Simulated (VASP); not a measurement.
# Si5F (P-6m2) in VASP: relaxation of cell and atoms with PBE

Aim: the relaxation of cell and atoms of Si5F with PBE.

Everything below comes from runs of VASP 6.6.1. Logs are shortened: lines on timing, memory, paths and dates and some standing lists are left out, and cuts for length are marked.

**1. The cell of the first run**

The structure is hexagonal, space group P-6m2 (No. 187). The conventional cell has a = 2.669 Å, b = 2.669 Å, c = 13.295 Å, α = 90.00°, β = 90.00°, γ = 120.00°. Si (site symmetry 3m) has 3 F at 2.48 Å and 9 Si at 2.67 to 2.82 Å within 3.3 Å. Si (site symmetry 3m) has 12 Si at 2.67 to 2.82 Å within 3.5 Å. Within 3.5 Å of Si (site symmetry -6m2) lie 12 Si at 2.67 to 2.80 Å. Within 3.3 Å of F (site symmetry -6m2) lie 6 Si at 2.48 Å and 6 F at 2.67 Å.

The cell was generated, and may not be a known phase.

**2. Relaxation of cell and atoms, PBE**

INCAR

```
ALGO = Normal ; EDIFF = 1E-7
EDIFFG = -0.01 ; ENCUT = 600
GGA = PE ; IBRION = 2
ISIF = 3 ; ISMEAR = 0
LASPH = True ; LCHARG = False
LREAL = False ; LWAVE = False
NELM = 100 ; NSW = 100
PREC = Accurate ; SIGMA = 0.1
```

KPOINTS

```
k-points
0
Gamma
  18 18 4
```

POSCAR

```
Si5F
1.0
    2.6686075624      0.0000000000      0.0000000000
   -1.3343037812      2.3110819418      0.0000000000
    0.0000000000      0.0000000000     13.2949399516
Si F
5 1
Direct
    0.6666666667      0.3333333333      0.8535489117
    0.3333333333      0.6666666667      0.6760320096
    0.6666666667      0.3333333333      0.5000000000
    0.3333333333      0.6666666667      0.3239679904
    0.6666666667      0.3333333333      0.1464510883
    0.3333333333      0.6666666667      0.0000000000
```

Potentials or basis: VASP PAW PBE potentials, release 64 (Si, F).

Started as:

```bash
$ cat potpaw_PBE.64/Si/POTCAR potpaw_PBE.64/F/POTCAR > POTCAR
$ mpirun -np 1 vasp_std > vasp.out
```

OUTCAR:

```text
EDIFF = 1E-7
   EDIFFG = -0.01
   ENCUT = 600
   GGA = PE
   IBRION = 2
   ISIF = 3
   ISMEAR = 0
   LASPH = True
   LREAL = False
   NELM = 100
   NSW = 100
   PREC = Accurate

 ion  position               nearest neighbor table
   1  0.667  0.333  0.854-   6 2.48   6 2.48   6 2.48   2 2.82   2 2.82   2 2.82
   2  0.333  0.667  0.676-   3 2.80   3 2.80   3 2.80   1 2.82   1 2.82   1 2.82
   3  0.667  0.333  0.500-   2 2.80   4 2.80   2 2.80   4 2.80   2 2.80   4 2.80
   4  0.333  0.667  0.324-   3 2.80   3 2.80   3 2.80   5 2.82   5 2.82   5 2.82
   5  0.667  0.333  0.146-   6 2.48   6 2.48   6 2.48   4 2.82   4 2.82   4 2.82
   6  0.333  0.667  0.000-   1 2.48   5 2.48   1 2.48   5 2.48   1 2.48   5 2.48

  LATTYP: Found a hexagonal cell.
 ALAT       =     2.6686075624
 C/A-ratio  =     4.9819764206

  Lattice vectors:

 A1 = (   2.6686075624,   0.0000000000,   0.0000000000)
 A2 = (  -1.3343037812,   2.3110819418,   0.0000000000)
 A3 = (   0.0000000000,   0.0000000000,  13.2949399516)

Analysis of symmetry for initial positions (statically):
=====================================================================
 Subroutine PRICEL returns:
 Original cell was already a primitive cell.

 Routine SETGRP: Setting up the symmetry group for a
 hexagonal supercell.

 Subroutine GETGRP returns: Found 12 space group operations
 (whereof 12 operations were pure point group operations)
 out of a pool of 24 trial point group operations.

The static configuration has the point symmetry D_3h.

Analysis of symmetry for dynamics (positions and initial velocities):
=====================================================================
 Subroutine PRICEL returns:
 Original cell was already a primitive cell.

 Routine SETGRP: Setting up the symmetry group for a
 hexagonal supercell.

 Subroutine GETGRP returns: Found 12 space group operations
 (whereof 12 operations were pure point group operations)
 out of a pool of 24 trial point group operations.

The dynamic configuration has the point symmetry D_3h.

 Subroutine INISYM returns: Found 12 space group operations
 (whereof 12 operations are pure point group operations),
 and found     1 'primitive' translations

----------------------------------------------------------------------------------------

                                     Primitive cell

  volume of cell :      81.9948

  direct lattice vectors                    reciprocal lattice vectors
     2.668607562  0.000000000  0.000000000     0.374727260  0.216348884  0.000000000
    -1.334303781  2.311081942  0.000000000     0.000000000  0.432697769  0.000000000
     0.000000000  0.000000000 13.294939952     0.000000000  0.000000000  0.075216586

  length of vectors
     2.668607562  2.668607562 13.294939952     0.432697769  0.432697769  0.075216586

  position of ions in fractional coordinates (direct lattice)
     0.666666667  0.333333333  0.853548912
     0.333333333  0.666666667  0.676032010
     0.666666667  0.333333333  0.500000000
     0.333333333  0.666666667  0.323967990
     0.666666667  0.333333333  0.146451088
     0.333333333  0.666666667  0.000000000

  ion indices of the primitive-cell ions
   primitive index   ion index
                 1           1
                 2           2
                 3           3
                 4           4
                 5           5
                 6           6

----------------------------------------------------------------------------------------

 KPOINTS: k-points

Automatic generation of k-mesh.
 Grid dimensions read from file:
 generate k-points for:   18   18    4

 Generating k-lattice:

  Cartesian coordinates                     Fractional coordinates (reciprocal lattice)
     0.020818181  0.012019382  0.000000000     0.055555556  0.000000000  0.000000000
     0.000000000  0.024038765  0.000000000     0.000000000  0.055555556  0.000000000
     0.000000000  0.000000000  0.018804147     0.000000000  0.000000000  0.250000000

  Length of vectors
     0.024038765  0.024038765  0.018804147

  Shift w.r.t. Gamma in fractional coordinates (k-lattice)
     0.000000000  0.000000000  0.000000000

 Subroutine IBZKPT returns following result:
 ===========================================

 Found    111 irreducible k-points:

 Following reciprocal coordinates:
            Coordinates               Weight
  0.000000  0.000000  0.000000      1.000000
  0.055556  0.000000  0.000000      6.000000
  0.111111  0.000000  0.000000      6.000000
  0.166667 -0.000000  0.000000      6.000000
  0.222222 -0.000000  0.000000      6.000000
  0.277778 -0.000000  0.000000      6.000000
[... 16 lines left out ...]
  0.333333  0.111111  0.000000     12.000000
  0.388889  0.111111  0.000000     12.000000
 [... further k-points ...]
   k-points           NKPTS =    111   k-points in BZ     NKDIM =    111   number of bands    NBANDS=     17
   number of dos      NEDOS =    301   number of ions     NIONS =      6
   total plane-waves  NPLWV =  62208
   dimension x,y,z NGX =    24 NGY =   24 NGZ =  108
   dimension x,y,z NGXF=    48 NGYF=   48 NGZF=  216
   ions per type =               5   1
   NGX,Y,Z   is equivalent  to a cutoff of  14.95, 14.95, 13.50 a.u.
   NGXF,Y,Z  is equivalent  to a cutoff of  29.90, 29.90, 27.01 a.u.
 SYSTEM =  unknown system
   PREC   = accura    normal or accurate (medium, high low for compatibility)
   ISTART =      0    job   : 0-new  1-cont  2-samecut
   ICHARG =      2    charge: 1-file 2-atom 10-const
   ISPIN  =      1    spin polarized calculation?
   LNONCOLLINEAR =      F non collinear calculations
   LSORBIT =      F    spin-orbit coupling
   LASPH  =      T    aspherical Exc in radial PAW
   ENCUT  =  600.0 eV  44.10 Ry    6.64 a.u.   5.33  5.33 26.55*2*pi/ulx,y,z
   NELM   =    100;   NELMIN=  2; NELMDL= -5     # of ELM steps
   EDIFF  = 0.1E-06   stopping-criterion for ELM
   LREAL  =      F    real-space projection
   EDIFFG = -.1E-01   stopping-criterion for IOM
   NSW    =    100    number of steps for IOM
   IBRION =      2    ionic relax: 0-MD 1-quasi-New 2-CG
   NFREE  =      1    steps in history (QN), initial steepest desc. (CG)
   ISIF   =      3    stress and relaxation
   ISYM   =      2    0-nonsym 1-usesym 2-fastsym
   POTIM  = 0.5000    time-step for ionic-motion
   TEBEG  =    0.0;   TEEND  =   0.0 temperature during run
   PSTRESS=    0.0 pullay stress
   NELECT =      27.0000    total number of electrons
   NUPDOWN=      -1.0000    fix difference up-down
   EMIN   =  10.00;   EMAX   =-10.00  energy-range for DOS
   EFERMI =   0.00;   METHOD = LEGACY
   ISMEAR =     0;   SIGMA  =   0.10  broadening in eV -4-tet -1-fermi 0-gaus
   EFERMI_NEDOS =   21; number of points for ismear=-14 and -15
   IALGO  =     38    algorithm
   IMIX   =      4    mixing-type and parameters
     AMIX     =   0.40;   BMIX     =  1.00
     AMIX_MAG =   1.60;   BMIX_MAG =  1.00
  volume/ion in A,a.u.               =      13.67        92.22
  Fermi-wavevector in a.u.,A,eV,Ry     =   1.130491  2.136319 17.388393  1.278011
  Thomas-Fermi vector in A             =   2.267188
   LORBIT       =      0    0 simple, 1 ext, 2 COOP (PROOUT), +10 PAW based schemes
   GGA     = PE    functional components
   LHFCALC =     F    Hartree Fock is set to
   AEXX    =    0.0000 exact exchange contribution
   IVDW    =     0    specifies the selected vdW correction
   LEPSILON=     F    determine dielectric tensor
   LRPA    =     F    only Hartree local field effects (RPA)
 conjugate gradient relaxation of ions
 non-spin polarized calculation
 Gauss-broadening in eV      SIGMA  =   0.10
  energy-cutoff  :      600.00
  volume of cell :       81.99
 maximum number of plane-waves:      2790
 NGX is ok and might be reduce to    24
   NGX = 11   NGY = 11   NGZ = 53

--------------------------------------- Ionic step        1  -------------------------------------------

 number of electron      26.9999992 magnetization

 Free energy of the ion-electron system (eV)
  ---------------------------------------------------
  ext. energy  EPLUGINS =         0.00000000
  ---------------------------------------------------
  free energy    TOTEN  =       -28.25578517 eV

  energy without entropy =      -28.24533731  energy(sigma->0) =      -28.25056124

------------------------ aborting loop because EDIFF is reached ----------------------------------------

  FORCE on cell =-STRESS in cart. coord.  units (eV):
  Direction    XX          YY          ZZ          XY          YZ          ZX
  --------------------------------------------------------------------------------------
  -------------------------------------------------------------------------------------
  Total        0.1377819      0.1377819     -0.7504449      0.0000000     -0.0000000      0.0000000
  in kB        2.6922550      2.6922550    -14.6636791      0.0000000     -0.0000000      0.0000000
  external PRESSURE =      -3.0930564 kB  Pullay stress =       0.0000000 kB

 VOLUME and BASIS-vectors are now :
 -----------------------------------------------------------------------------
  energy-cutoff  :      600.00
  volume of cell :       81.99
      direct lattice vectors                 reciprocal lattice vectors
     2.668607562  0.000000000  0.000000000     0.374727260  0.216348884  0.000000000
    -1.334303781  2.311081942  0.000000000     0.000000000  0.432697769  0.000000000
     0.000000000  0.000000000 13.294939952     0.000000000  0.000000000  0.075216586
[... 281 lines left out ...]
 POSITION                                       TOTAL-FORCE (eV/Angst)
 -----------------------------------------------------------------------------------
      1.34054      0.77396     11.16080         0.000000     -0.000000      0.005520
     -0.00000      1.54792      8.84050        -0.000000      0.000000     -0.010166
      1.34054      0.77396      6.55349         0.000000     -0.000000      0.000000
     -0.00000      1.54792      4.26649         0.000000     -0.000000      0.010166
      1.34054      0.77396      1.94619        -0.000000      0.000000     -0.005520
     -0.00000      1.54792     13.10699        -0.000000     -0.000000      0.000000
 -----------------------------------------------------------------------------------
    total drift:                                0.000000     -0.000000     -0.000000

  FREE ENERGIE OF THE ION-ELECTRON SYSTEM (eV)
  ---------------------------------------------------
  free  energy   TOTEN  =       -28.2645946096 eV

  energy  without entropy=      -28.2505970282  energy(sigma->0) =      -28.25759582

--------------------------------------- Ionic step        9  -------------------------------------------

 number of electron      26.9999990 magnetization

 Free energy of the ion-electron system (eV)
  ---------------------------------------------------
  ext. energy  EPLUGINS =         0.00000000
  ---------------------------------------------------
  free energy    TOTEN  =       -28.26464316 eV

  energy without entropy =      -28.25076679  energy(sigma->0) =      -28.25770498

 E-fermi :   9.1560     XC(G=0): -11.1058

 val. band max:        9.1538095060   @ k =   0.2778  -0.0000   0.2500
 cond. band min:       9.1618659872   @ k =   0.2222   0.1667   0.5000
 fundamental gap:      0.0080564812
 Fermi energy:         9.1559540608

 k-point     1 :       0.0000    0.0000    0.0000
  band No.  band energies     occupation
      1     -14.6471      2.00000
      2      -5.1605      2.00000
      3      -4.5090      2.00000
      4      -3.1612      2.00000
      5      -2.1807      2.00000
      6       0.2026      2.00000
[... 9 lines left out ...]
     16      18.3947      0.00000
     17      18.5698      0.00000
[... 441 lines left out ...]
 k-point    24 :       0.3889    0.1111    0.0000
  band No.  band energies     occupation
      1     -13.9093      2.00000
      2       0.2915      2.00000
      3       0.8746      2.00000
      4       1.6323      2.00000
      5       2.5647      2.00000
      6       2.8924      2.00000
[... 9 lines left out ...]
     16      10.3023      0.00000
     17      10.9340      0.00000

 [... further k-points ...]
[... 5 lines left out ...]
  --------------------------------------------------------------------------------------
  -------------------------------------------------------------------------------------
  Total       -0.0154522     -0.0154522     -0.0046413      0.0000000      0.0000000      0.0000000
  in kB       -0.3033036     -0.3033036     -0.0911014      0.0000000      0.0000000      0.0000000
  external PRESSURE =      -0.2325695 kB  Pullay stress =       0.0000000 kB

 VOLUME and BASIS-vectors are now :
 -----------------------------------------------------------------------------
  energy-cutoff  :      600.00
  volume of cell :       81.63
      direct lattice vectors                 reciprocal lattice vectors
     2.680683454 -0.000000000 -0.000000000     0.373039196  0.215374280  0.000000000
    -1.340341727  2.321539971  0.000000000     0.000000000  0.430748560  0.000000000
    -0.000000000 -0.000000000 13.116008113     0.000000000 -0.000000000  0.076242710

 POSITION                                       TOTAL-FORCE (eV/Angst)
 -----------------------------------------------------------------------------------
      1.34034      0.77385     11.16910        -0.000000     -0.000000      0.005459
     -0.00000      1.54769      8.84357         0.000000      0.000000     -0.001422
      1.34034      0.77385      6.55800         0.000000     -0.000000      0.000000
     -0.00000      1.54769      4.27244        -0.000000     -0.000000      0.001422
      1.34034      0.77385      1.94691         0.000000      0.000000     -0.005459
     -0.00000      1.54769      0.00000        -0.000000     -0.000000      0.000000
 -----------------------------------------------------------------------------------
    total drift:                                0.000000     -0.000000     -0.000000

  FREE ENERGIE OF THE ION-ELECTRON SYSTEM (eV)
  ---------------------------------------------------
  free  energy   TOTEN  =       -28.2646431646 eV

  energy  without entropy=      -28.2507667879  energy(sigma->0) =      -28.25770498

 reached required accuracy - stopping structural energy minimisation
```

Wall time 12 min (1 thread of AMD EPYC 9R45 (Zen 5), shared host); peak memory 0.31 GiB.

Results:

| Property | Result |
| --- | --- |
| Free energy | -28.2646 eV |
| Relaxed volume | 13.60 Å³/atom |
| Relaxed cell | a = 2.681 Å, b = 2.681 Å, c = 13.116 Å, α = 90.00°, β = 90.00°, γ = 120.00° |
| Space group after relaxing (to 0.1 Å) | P-6m2 (No. 187) |
| Energy gained by relaxing | 1.5 meV/atom |
| Ionic steps | 9 |
| Pressure after relaxing | 0.0 GPa |
| Largest force after relaxing | 0.005 eV/Å |

Forces in eV/Å, atoms in the order of the input:
```
Si   0.000  0.000  0.005
Si   0.000  0.000 -0.001
Si   0.000  0.000  0.000
Si   0.000  0.000  0.001
Si   0.000  0.000 -0.005
F    0.000  0.000  0.000
```

Step by step:
```
step  energy change (eV)  largest force (eV/Å)  pressure (GPa)  volume (Å³)
   1              0.0000                0.0694           -0.31        81.99
   2             -0.0040                0.0841            0.04        81.68
   3             -0.0052                0.1234            0.36        81.40
   4             -0.0074                0.0801            0.05        81.66
   5             -0.0081                0.0407           -0.25        81.90
   6             -0.0088                0.0135           -0.03        81.63
   7             -0.0088                0.0130            0.01        81.58
   8             -0.0088                0.0102            0.01        81.59
   9             -0.0089                0.0055           -0.02        81.63
```

Final structure:
```xyz
6
Lattice="2.6807 0.0000 0.0000 -1.3403 2.3215 0.0000 0.0000 0.0000 13.1160" Properties=species:S:1:pos:R:3 pbc="T T T"
Si    1.3403    0.7738   11.1691
Si    0.0000    1.5477    8.8436
Si    1.3403    0.7738    6.5580
Si    0.0000    1.5477    4.2724
Si    1.3403    0.7738    1.9469
F     0.0000    1.5477    0.0000
```

Caveat: the highest band isn't always empty, so the run may have too few bands.

Refining the calculation:

There is a warning in the output of the VASP run above:

```
Your highest band is occupied at some k-points! Unless you are
performing a calculation for an insulator or semiconductor, without
unoccupied bands, you have included TOO FEW BANDS!! Please increase
the parameter NBANDS in file INCAR to ensure that the highest band
is unoccupied at all k-points. It is always recommended to include
a few unoccupied bands to accelerate the convergence of
molecular-dynamics runs (even for insulators or semiconductors),
since the presence of unoccupied bands improves wavefunction
prediction and helps to suppress 'band-crossings'.
```

With 17 bands the highest one wasn't always empty. A run without an empty band can't tell whether further states should be occupied, and if they should, its results are off.

The run was repeated with this line in the INCAR, and nothing else changed:

```
NBANDS = 24
```

The warning no longer appears.

|  | first run | second run |
| --- | --- | --- |
| energy per atom, σ → 0 (eV) | -4.7096 | -4.7128 |
| relaxed volume per atom (Å³) | 13.60 | 13.65 |
| relaxed length of the first cell vector (Å) | 2.681 | 2.675 |
| relaxed length of the third cell vector (Å) | 13.116 | 13.213 |

With the change the energy per atom falls by 0.0032 eV. As far as this setting goes, the second run's values are the better ones. The other settings and the input cell are as before, and weren't tested.

Both runs used VASP 6.6.1, the later one in a build with local bug fixes that don't change this comparison. The second took 13 min on one core of an Intel Xeon 6975P-C, on a shared host.
